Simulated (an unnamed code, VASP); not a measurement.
# Cross-check of TiTe2 between VASP and the unnamed code, part 2 of 2

Wanted: the spread between two codes on one cell, functional and k mesh. The cell is taken from a series of runs on this material, whose earlier steps may have relaxed, scaled, displaced or heated it; both programs get it as it stands.

VASP 6.6.1 and the unnamed code.

So far: Starting point; VASP: zone-centre phonons, PBE, pair 1.

## Step 3: unnamed code: zone-centre phonons, PBE, pair 1

Level of this step: the unnamed code beside VASP: Kohn-Sham DFT, plane waves, PBE (unnamed code).

The unnamed code runs on its PAW soft_1 files.

The same cell, functional, mesh and smearing now go to the unnamed code, which takes its cutoff from its data sets.

Contents of input.yaml:

```yaml
crystal:
  lattice:
    - [3.8603046438, 0.0, 0.0]
    - [-1.9301523219, 3.2457494057, 0.0]
    - [0.0, 0.0, 31.0]
  atoms:
    - { symbol: Ti, position: [0.3313399161, 0.6626798323, 0.3225806452] }
    - { symbol: Te, position: [0.6676633752, 0.3353267505, 0.379695153] }
    - { symbol: Te, position: [0.6676633752, 0.3353267505, 0.2654661374] }
  periodic: [true, true, false]
kpoints:
  mp_grid: { grid: [12, 12, 1] }
hamiltonian:
  xc: pbe
  pseudopotentials: { kind: paw, paw: { folder: soft_1 } }
scf:
  occupations: { method: gaussian, width: 0.01 }
output:
  eigenvalues: true
phonons:
  method: dfpt
```

Run with:

```sh
$ dft run input.yaml --threads 4 --pin off --max-ram 16384MiB --backend cpu --events-out ev --progress --plain --runs-dir out
```

Numbers of over 12 decimals in the logs are rounded to 6 here.

The program printed:

```text
Warning: crystal.symmetry: narrowed to the stabiliser of the run's FFT grids — unitary ops 4 → 2. A phonons.method: dfpt run fills in the rows of the dynamical matrix that it does not solve by its symmetry operations, which is exact only for operations that map its FFT grids onto themselves: filled in by any other, the frequencies could depend on the order in which like atoms are typed, or, by more than the grids' own error, on where the crystal sits among the grids' points. Excluded: 2 operations. The run can therefore solve more perturbations, solve them on more k-points, or both, and cost more. [rest of the remark cut]
Engine: dft, aarch64-unknown-linux-gnu
Pseudopotentials: kind: paw
Pseudopotential: Ti, paw, valence charge 12, recommended cutoff 420 eV (normal), soft_1/Ti.paw
Pseudopotential: Te, paw, valence charge 16, recommended cutoff 420 eV (normal), soft_1/Te.paw
Functional definition: PBE
  parameter kappa = 0.804
  parameter beta = 0.066725
  exchange = pbe_x(kappa = kappa, mu = beta*pi^2/3)
  correlation = pbe_c(beta = beta)
Crystal: 3 atoms, lattice volume = 388.417 Å³
Basis set: ecut = 420 eV, 7599 PW (Γ), exchange–correlation on 54×54×432 points (8 copies of the dense FFT grid, shifted against one another)
Bands: 27, of which v1, the nominal top of the filled ones, is band 22 counted from 1 (21 counted from 0)
Symmetry: 4 space group operations
k-points: 43 of 144 (irreducible under 2 space group operations, time reversal used)
Non-local potential: Ti, projectors of the file, l = 0: 3, l = 1: 2, l = 2: 3, l = 3: 1
Non-local potential: Te, projectors of the file, l = 0: 2, l = 1: 2, l = 2: 2, l = 3: 1
PAW form: soft (Blöchl's): semilocal exchange-correlation on the pseudo side does not see the compensation charge
PAW one-centre angular grid: Ti, 590 points (default); XC on 64 Gauss nodes
PAW one-centre angular grid: Te, 590 points (default); XC on 64 Gauss nodes
Initial density: superposition of atomic densities (neutral atoms: chi_scale 0, normalization atom)
Initial wavefunctions: pseudopotential atomic-orbital guess
Functional: x = pbe(κ = 0.804, μ = 0.219515), c = pbe(β = 0.066725)
iter 1 solved again at ethr=2.55e-3 eV; its pass at ethr=3.10e-3 eV (dr2=1.12e0 eV) is discarded
SCF iter   1: F=—  HF=-16461.750287 eV  |F-HF|=—  |Δ(HF+E_count)|=         —  Δρ=1.49e-2  dr2=1.12e0  ethr=2.55e-3  ⟨swp⟩=1.6  Hψ=10002  notcnv=0
preconditioner: auto → Resta (q_TF=auto, 1.898 Å⁻¹)  ε∞=2.5  [insulator: Δε(μ)=0.186 eV  Ē_g=6.080 eV  σ=0.010 eV  W_gap=1.00  n_scr=22 (ndim 8)  ℏωp=7.5 eV  f_vac=0.746  D(μ)=0.00/eV (n_scr^D=0)  ε∞_Penn≈2.5  vacuum switching on, ρ_ref=2.7e-3 e/Å³]
SCF iter   2: F=—  HF=-16461.534122 eV  |F-HF|=—  |Δ(HF+E_count)|=   2.16e-1  Δρ=6.96e-3  dr2=1.51e-1  ethr=2.55e-3  ⟨swp⟩=3.1  Hψ=2070  notcnv=0
SCF iter   3: F=—  HF=-16461.536281 eV  |F-HF|=—  |Δ(HF+E_count)|=   2.16e-3  Δρ=4.11e-3  dr2=1.19e-1  ethr=3.44e-4  ⟨swp⟩=3.5  Hψ=2044  notcnv=0
SCF iter   4: F=—  HF=-16461.559122 eV  |F-HF|=—  |Δ(HF+E_count)|=   2.28e-2  Δρ=6.41e-3  dr2=3.72e-1  ethr=2.71e-4  ⟨swp⟩=3.9  Hψ=2377  notcnv=0  defer=14  recentre
SCF iter   5: F=—  HF=-16461.527494 eV  |F-HF|=—  |Δ(HF+E_count)|=   3.16e-2  Δρ=4.36e-4  dr2=7.01e-4  ethr=2.71e-4  ⟨swp⟩=3.5  Hψ=1918  notcnv=0  defer=42
SCF iter   6: F=—  HF=-16461.527717 eV  |F-HF|=—  |Δ(HF+E_count)|=   2.24e-4  Δρ=1.77e-4  dr2=3.55e-4  ethr=1.59e-6  ⟨swp⟩=3.7  Hψ=2737  notcnv=0  defer=43
SCF iter   7: F=—  HF=-16461.527689 eV  |F-HF|=—  |Δ(HF+E_count)|=   2.83e-5  Δρ=8.04e-5  dr2=6.65e-5  ethr=8.06e-7  ⟨swp⟩=2.0  Hψ=1273  notcnv=0  defer=43
SCF iter   8: F=—  HF=-16461.527683 eV  |F-HF|=—  |Δ(HF+E_count)|=   5.63e-6  Δρ=5.48e-6  dr2=1.46e-7  ethr=1.51e-7  ⟨swp⟩=2.6  Hψ=1546  notcnv=0  defer=43
SCF iter   9: F=—  HF=-16461.527745 eV  |F-HF|=—  |Δ(HF+E_count)|=   6.21e-5  Δρ=2.44e-6  dr2=2.00e-8  ethr=3.31e-10  ⟨swp⟩=4.2  Hψ=2818  notcnv=0  defer=43
SCF iter  10: F=—  HF=-16461.527745 eV  |F-HF|=—  |Δ(HF+E_count)|=   5.97e-9  Δρ=8.84e-7  dr2=6.88e-9  ethr=4.54e-11  ⟨swp⟩=2.9  Hψ=2260  notcnv=0  defer=43
SCF iter  11: F=—  HF=-16461.527745 eV  |F-HF|=—  |Δ(HF+E_count)|=   1.12e-9  Δρ=2.82e-7  dr2=4.41e-10  ethr=1.56e-11  ⟨swp⟩=3.0  Hψ=1884  notcnv=0  defer=43
SCF iter  12: F=—  HF=-16461.527745 eV  |F-HF|=—  |Δ(HF+E_count)|=  7.20e-10  Δρ=5.31e-7  dr2=2.58e-9  ethr=1.00e-12  ⟨swp⟩=3.0  Hψ=2317  notcnv=0  defer=43
SCF iter  13: F=—  HF=-16461.527745 eV  |F-HF|=—  |Δ(HF+E_count)|=  2.84e-10  Δρ=7.39e-8  dr2=1.82e-11  ethr=1.00e-12  ⟨swp⟩=3.5  Hψ=2079  notcnv=0  defer=43
SCF iter  14: F=-16461.527745 eV  HF=-16461.527745 eV  |F-HF|=4.73e-11  |Δ(HF+E_count)|=  4.73e-11  Δρ=1.16e-8  dr2=5.42e-13  ethr=1.00e-12  ⟨swp⟩=17.3  Hψ=7759  notcnv=0
SCF 1 converged in 14 iterations: F = -16461.527745 eV  dr2 = 5.42e-13
  greatest PAW one-centre occupation: 0.999 electrons in one spin orbital (limit 2), on the Ti atom at site 0 (counted from 0), in its partial waves of l = 0
DFPT response loops at Γ: preconditioner auto → none (the input reference at scf.mixing.eps_inf says where Resta's filter doesn't serve); β = 0.50; Broyden in place of MSR1
SCF converged after 14 iterations
Free energy (F): -16461.527745 eV
Harris-Foulkes:  -16461.527745 eV  (|F-HF|=4.73e-11)
Internal energy: -16461.527745 eV  (E = F + TS)
E sigma→0 (E₀):  -16461.527745 eV
Fermi energy:    -5.267631 eV
--- Per-component energies (eV) ---
  E_band       = -1332.965983
  E_kinetic    = 622.674111
  E_local      = -86938.061717  (includes V_loc(G=0)·N_el)
  E_nonlocal   = 193.379967
  E_hartree    = 43051.980972
  E_xc         = -359.711813
  E_vxc        = -347.457430  (∫ρ·V_xc dr)
  E_paw        = -10385.707826  (= ΣΔE_a)
  E_vpaw       = -967.463012  (= ΣTr[D̂ρ^β])
  E_aug_tail   = 0.000107  (compensation charges beyond the density's cutoff)
  E_ewald      = 37353.918454
  E_smearing   = -0.000000  (= −TS)
  E_closure    = -0.000000  (closes the sum)
  Σ components = -16461.527745   (vs F -16461.527745, Δ=0.00e0)
--- Band table (eV; the first three rows and the last of 43) ---
  k-point 0: bands = [... 18 lower, -6.1558, -6.1030, -5.5175, -5.3723, -4.4341, -2.7234, -2.6433, -2.6415, ... 1 higher]
  k-point 1: bands = [... 18 lower, -6.2430, -6.2115, -5.6326, -5.4439, -4.4669, -2.9227, -2.7807, -2.7696, ... 1 higher]
  k-point 2: bands = [... 18 lower, -6.4624, -6.1782, -5.9125, -5.6817, -4.6005, -3.2324, -3.1968, -3.0990, ... 1 higher]
  k-point 42: bands = [... 18 lower, -7.9154, -7.4253, -7.2083, -5.9218, -4.7601, -3.7672, -3.4816, -3.0217, ... 1 higher]
--- Phonons (Γ-DFPT): 9 representative perturbations + reference, on 43 of 144 k-points (Σ response iterations 41) ---
  ASR residual: 4.927e-5 → 0.000e0 eV/Å²; symmetrization residual: 4.315e-5 eV/Å²
  The last average, over the group as it would stand without the narrowing to the FFT grids, took up to 1.017e-5 eV/Å² of the zone centre's force constants
  ASR residual per site (eV/Å²): 4.37e-5 4.93e-5 3.13e-5
  Γ frequencies (cm⁻¹): 0.00 0.00 0.00 50.61 55.57 146.11 186.44 196.35 245.33
  non-analytic LO–TO correction: not included (Born effective charges unavailable; polar crystals: no LO–TO splitting at Γ)
```

It took 2.5 min on 4 threads of Arm Neoverse V1, shared host; peak memory 1.8 GiB.

## Step 4: Comparison

Known differences besides the potentials themselves: the unnamed code cuts the interaction across the vacuum, VASP repeats the sheet with a dipole correction (LDIPOL); the data sets hold 44 valence electrons in the unnamed code (on its PAW soft_1 files) and 24 in VASP; the cutoff is 420 eV in the unnamed code and 500 eV in VASP. Total energies have different zeros and are not compared.

The two programs side by side:

| quantity | unnamed code | VASP | difference |
| --- | --- | --- | --- |
| frequency 9 of the sorted lists (cm⁻¹) | 245.3 | 373.5 | -128.2 |

That frequency is where the two lists differ most. Here are all the zone-centre modes by rising frequency (cm⁻¹; imaginary ones negative). Three are rigid translations and should lie at zero:

| program | modes |
| --- | --- |
| unnamed code | 0.0, 0.0, 0.0, 50.6, 55.6, 146.1, 186.4, 196.3, 245.3 |
| VASP | -98.7, -0.2, 0.0, 50.5, 55.4, 146.3, 186.8, 196.9, 373.5 |

Not compared: the zone-centre modes one by one (VASP has an acoustic mode far from zero). Where the cell holds vacuum, a pressure given here is an average over it and none of the material.

## Step 5: VASP: zone-centre phonons, PBE, pair 2

Second derivatives magnify differences that forces hide, and they need a tight electronic threshold.

Contents of INCAR:

```
SYSTEM = TiTe2
PREC = Accurate
ENCUT = 500
EDIFF = 1E-08
NELM = 120
ISMEAR = 0
SIGMA = 0.01
LREAL = .FALSE.
ALGO = Normal
GGA = PE
NBANDS = 18
LASPH = .TRUE.
LORBIT = 11
LWAVE = .FALSE.
LCHARG = .FALSE.
ISIF = 2
LDIPOL = .TRUE.
IDIPOL = 3
DIPOL = 0.5 0.5 0.323
LVHAR = .TRUE.
IBRION = 8
GGA_COMPAT = .FALSE.
EFERMI = MIDGAP
NELMDL = -8
KPAR = 2
```

Contents of POSCAR:

```
TiTe2
1.0
    3.7478685862      0.0000000000      0.0000000000
   -1.8739342931      3.3431218879      0.0000000000
    0.0000000000      0.0000000000     31.0000000000
Ti Te
1 2
Direct
    0.3350770234      0.6701540468      0.3225806452
    0.6657948216      0.3315896432      0.3796964335
    0.6657948216      0.3315896432      0.2654648569
```

Contents of KPOINTS:

```
Automatic mesh
0
Gamma
12 12 1
0 0 0
```

PAW data sets: Ti_sv and Te (PBE family, release 64).

Run with:

```sh
$ mpirun -np 2 vasp_std
```

The program printed:

```text
[... set-up lines as in an earlier step ...]
 entering main loop
       N       E                     dE             d eps       ncg     rms          rms(c)
DAV:   1     0.147407595259E+03    0.14741E+03   -0.98562E+03  1900   0.933E+02
DAV:   2     0.122016393692E+01   -0.14619E+03   -0.14373E+03  2098   0.217E+02
DAV:   3    -0.172144730039E+02   -0.18435E+02   -0.18308E+02  2924   0.711E+01
DAV:   4    -0.182569590009E+02   -0.10425E+01   -0.10368E+01  2124   0.166E+01
[...]
DAV:  31    -0.158628837223E+02   -0.10136E-06   -0.13163E-09  1292   0.240E-04    0.522E-05
DAV:  32    -0.158628837374E+02   -0.15131E-07    0.77021E-10   934   0.955E-05    0.319E-05
DAV:  33    -0.158628837422E+02   -0.47767E-08    0.88431E-10   864   0.476E-05
   1 F= -.15862884E+02 E0= -.15862884E+02  d E =-.168697E-41
 Linear response reoptimize wavefunctions to high precision
DAV:   1    -0.158628837449E+02   -0.26889E-08    0.91454E-10  1080   0.277E-05
DAV:   2    -0.158628837449E+02   -0.12733E-10    0.92252E-10   898   0.115E-05
 Linear response DOF=           6
 Linear response progress:
[...]
RMM:  16    -0.425094267999E-01    0.15678E-07    0.72389E-09  4069   0.348E-05    0.350E-06
RMM:  17    -0.425094380720E-01   -0.11272E-07   -0.72612E-09  3839   0.212E-05    0.209E-06
RMM:  18    -0.425094397444E-01   -0.16723E-08    0.10539E-08  3923   0.129E-05    0.237E-06
 first order change of Fermi-energy  -0.34815E+00
 force on displaced ion       2 direction 2 :   0.000  -2.153   0.145
 Linear response progress:
  Degree of freedom:   6/  6
       N       E                     dE             d eps       ncg     rms          rms(c)
RMM:   1    -0.106168811745E+00   -0.10617E+00   -0.81779E-02  3330   0.209E+00
RMM:   2    -0.783979152835E-01    0.27771E-01   -0.17338E-02  3276   0.531E-01    0.259E-01
RMM:   3    -0.751641236340E-01    0.32338E-02   -0.15677E-02  3204   0.445E-01    0.204E-01
RMM:   4    -0.730038158589E-01    0.21603E-02   -0.20770E-03  2872   0.286E-01    0.866E-02
[...]
RMM:  21    -0.732686728923E-01    0.48900E-07   -0.90552E-08  3991   0.262E-05    0.373E-06
RMM:  22    -0.732686893939E-01   -0.16502E-07   -0.46447E-08  3825   0.154E-05    0.217E-06
RMM:  23    -0.732686974795E-01   -0.80856E-08   -0.37535E-08  3949   0.811E-06    0.221E-06
 first order change of Fermi-energy   0.68144E+00
 force on displaced ion       2 direction 3 :   0.000   0.186  -3.543
 Linear response finished
```

Parts of OUTCAR (step 5):

```text
  Total       -0.3933452     -1.2463600      0.0392873      0.0000000      0.0000000      0.0000000
  in kB       -1.6225056     -5.1410971      0.1620557      0.0000000      0.0000000      0.0000000
  external PRESSURE =      -2.2005157 kB  Pullay stress =       0.0000000 kB

 POSITION                                       TOTAL-FORCE (eV/Angst)
 -----------------------------------------------------------------------------------
     -0.00000      2.24041     10.00000        -0.000000      0.000755      0.000000
      1.87393      1.10854     11.77059         0.000000     -0.000378      0.014975
      1.87393      1.10854      8.22941         0.000000     -0.000378     -0.014975
 -----------------------------------------------------------------------------------
    total drift:                                0.000000     -0.000341     -0.000039

[... 1 part as in an earlier step ...]

[... 1 further part left out ...]
```

## Step 6: unnamed code: zone-centre phonons, PBE, pair 2

The same cell, functional, mesh and smearing now go to the unnamed code, which takes its cutoff from its data sets.

The cell is taken from a series of runs on this material, whose earlier steps may have relaxed, scaled, displaced or heated it; both programs get it as it stands.

input.yaml, the sections that differ from step 3:

```yaml
crystal:
  lattice:
    - [3.7478685862, 0.0, 0.0]
    - [-1.8739342931, 3.3431218879, 0.0]
    - [0.0, 0.0, 31.0]
  atoms:
    - { symbol: Ti, position: [0.3350770234, 0.6701540468, 0.3225806452] }
    - { symbol: Te, position: [0.6657948216, 0.3315896432, 0.3796964335] }
    - { symbol: Te, position: [0.6657948216, 0.3315896432, 0.2654648569] }
  periodic: [true, true, false]
# kpoints, hamiltonian, scf, output, phonons: as in step 3
```

Run with:

```sh
$ dft run input.yaml --threads 4 --pin off --max-ram 16384MiB --backend cpu --events-out ev --progress --plain --runs-dir out
```

The program printed:

```text
[...]
Crystal: 3 atoms, lattice volume = 388.417 Å³
Basis set: ecut = 420 eV, 7623 PW (Γ), exchange–correlation on 54×54×432 points (8 copies of the dense FFT grid, shifted against one another)
Bands: 27, of which v1, the nominal top of the filled ones, is band 22 counted from 1 (21 counted from 0)
Symmetry: 4 space group operations
[...]
k-point 2: bands = [... 18 lower, -6.5518, -5.9828, -5.7791, -5.7077, -4.6523, -3.3180, -3.2170, -2.9030, ... 1 higher]
  k-point 42: bands = [... 18 lower, -7.8654, -7.3597, -7.2167, -5.8497, -4.8300, -3.6325, -3.4949, -3.0537, ... 1 higher]
[...]
ASR residual: 3.406e-5 → 0.000e0 eV/Å²; symmetrization residual: 4.209e-5 eV/Å²
[...]
ASR residual per site (eV/Å²): 3.41e-5 3.19e-5 2.08e-5
  Γ frequencies (cm⁻¹): 0.00 0.00 0.00 50.78 55.38 146.12 185.00 196.81 245.34
[...]
[key lines of the parts left out:]
SCF converged after 13 iterations
Free energy (F): -16461.527394 eV
Fermi energy:    -5.275737 eV
```

The job ended after 2.3 min (4 threads of Arm Neoverse V1, shared host; peak memory 1.8 GiB).

## Step 7: Differences

What differs besides the data sets and the points named for the pairs above, as far as they apply: the data sets hold 44 valence electrons in the unnamed code (on its PAW soft_1 files) and 24 in VASP. Total energies have different zeros and are not compared.

The two programs side by side:

| quantity | unnamed code | VASP | difference |
| --- | --- | --- | --- |
| frequency 9 of the sorted lists (cm⁻¹) | 245.3 | 373.5 | -128.2 |

That frequency is where the two lists differ most. Here are all the zone-centre modes by rising frequency (cm⁻¹; imaginary ones negative). Three are rigid translations and should lie at zero:

| program | modes |
| --- | --- |
| unnamed code | 0.0, 0.0, 0.0, 50.8, 55.4, 146.1, 185.0, 196.8, 245.3 |
| VASP | -98.6, -0.1, 0.0, 50.5, 55.2, 146.4, 185.4, 196.8, 373.5 |

Not compared: the zone-centre modes one by one (VASP has an acoustic mode far from zero). Where the cell holds vacuum, a pressure given here is an average over it and none of the material.

## Step 8: Summary of results

```yaml
difference_in_frequency_9_of_the_sorted_lists_zone_centre_phonons_pbe_pair_1: -128 cm⁻¹
difference_in_frequency_9_of_the_sorted_lists_zone_centre_phonons_pbe_pair_2: -128 cm⁻¹
```

The difference in frequency 9 of the sorted lists is -128 cm⁻¹ (zone-centre phonons, PBE, pair 1). The data sets hold unlike numbers of valence electrons (44 in the unnamed code and 24 in VASP), so part of the differences may come from the potentials. What causes the difference of the zone-centre phonons, PBE, pair 1 pair stays open here. What causes the difference of the zone-centre phonons, PBE, pair 2 pair stays open here. How closely two codes agree says nothing of how well the functional describes the real material.

## A fault in the set-up: the dipole correction in a response run

The input of VASP's phonon run in step 5 combines linear response (IBRION = 8) with the dipole correction (LDIPOL). VASP doesn't warn of that, but in this version the combination can spoil the modes that move atoms along the normal. The modes show it: a free slab can be moved in any direction at no cost, so three of them must be zero, yet only two lie within 10 cm⁻¹ of zero.

The rerun leaves the dipole correction out. Changes to INCAR:

```diff
-LDIPOL = .TRUE.
-IDIPOL = 3
-DIPOL = 0.5 0.5 0.323
-LVHAR = .TRUE.
-KPAR = 2
+KPAR = 16
```

KPAR shares the k points among the ranks. Before and after:

| run | LDIPOL |
| --- | --- |
| first run | on |
| rerun | off |
| finite displacements | on |

The modes in cm⁻¹, with imaginary ones negative and each column sorted, so that a row need not be the same vibration throughout:

| no. | first run | rerun | finite displacements | unnamed code, unchanged |
| --- | --- | --- | --- | --- |
| 1 | -98.6 | -0.1 | -0.1 | 0.0 |
| 2 | -0.1 | -0.1 | -0.1 | 0.0 |
| 3 | 0.0 | 0.0 | 0.0 | 0.0 |
| 4 | 50.5 | 50.5 | 50.5 | 50.8 |
| 5 | 55.2 | 55.1 | 55.1 | 55.4 |
| 6 | 146.4 | 146.4 | 146.3 | 146.1 |
| 7 | 185.4 | 185.4 | 185.4 | 185.0 |
| 8 | 196.8 | 196.8 | 196.9 | 196.8 |
| 9 | 373.5 | 246.2 | 245.0 | 245.3 |

Finite displacements (IBRION = 6) are an independent check, and do work with the dipole correction. Row by row, the rerun and that check differ by at most 1.2 cm⁻¹. The first run was on 2 MPI ranks of AMD EPYC 7R43 (Zen 3), shared host. The new runs used another build of VASP 6.6.1, on 16 MPI ranks of AMD EPYC (Zen 3) in a virtual machine, shared host.

Other runs of this study shared this setting, and were rerun too (modes are numbered from the lowest):

| run | quantity | first | rerun |
| --- | --- | --- | --- |
| PBE phonon run, first cell vector 3.860 Å | mode 1 (cm⁻¹) | -98.7 | -0.2 |
|  | mode 9 (cm⁻¹) | 373.5 | 246.2 |

Row by row, the first run and the rerun differ most at no. 1 (-98.6 against -0.1 cm⁻¹) and no. 9 (373.5 against 246.2 cm⁻¹). Row by row, the rerun and the unnamed code differ by at most 0.9 cm⁻¹. The new values replace the first ones. The other numbers above are still those of the first settings.

[Lines on the potential files, build, host, timing and source positions are cut from VASP's logs without a mark.]

[Logs are printed without paths, hosts, clocks, repeated set-up lines and the standing remarks that a program may print on its own settings, such as how far it seeks lower states.]

[Hosts, paths, dates, database ids (printed as entryN), source tags and the programs' standing remarks are cut or masked in the printed files.]

[VASP runs that did not converge can be left out without a line of their own.]
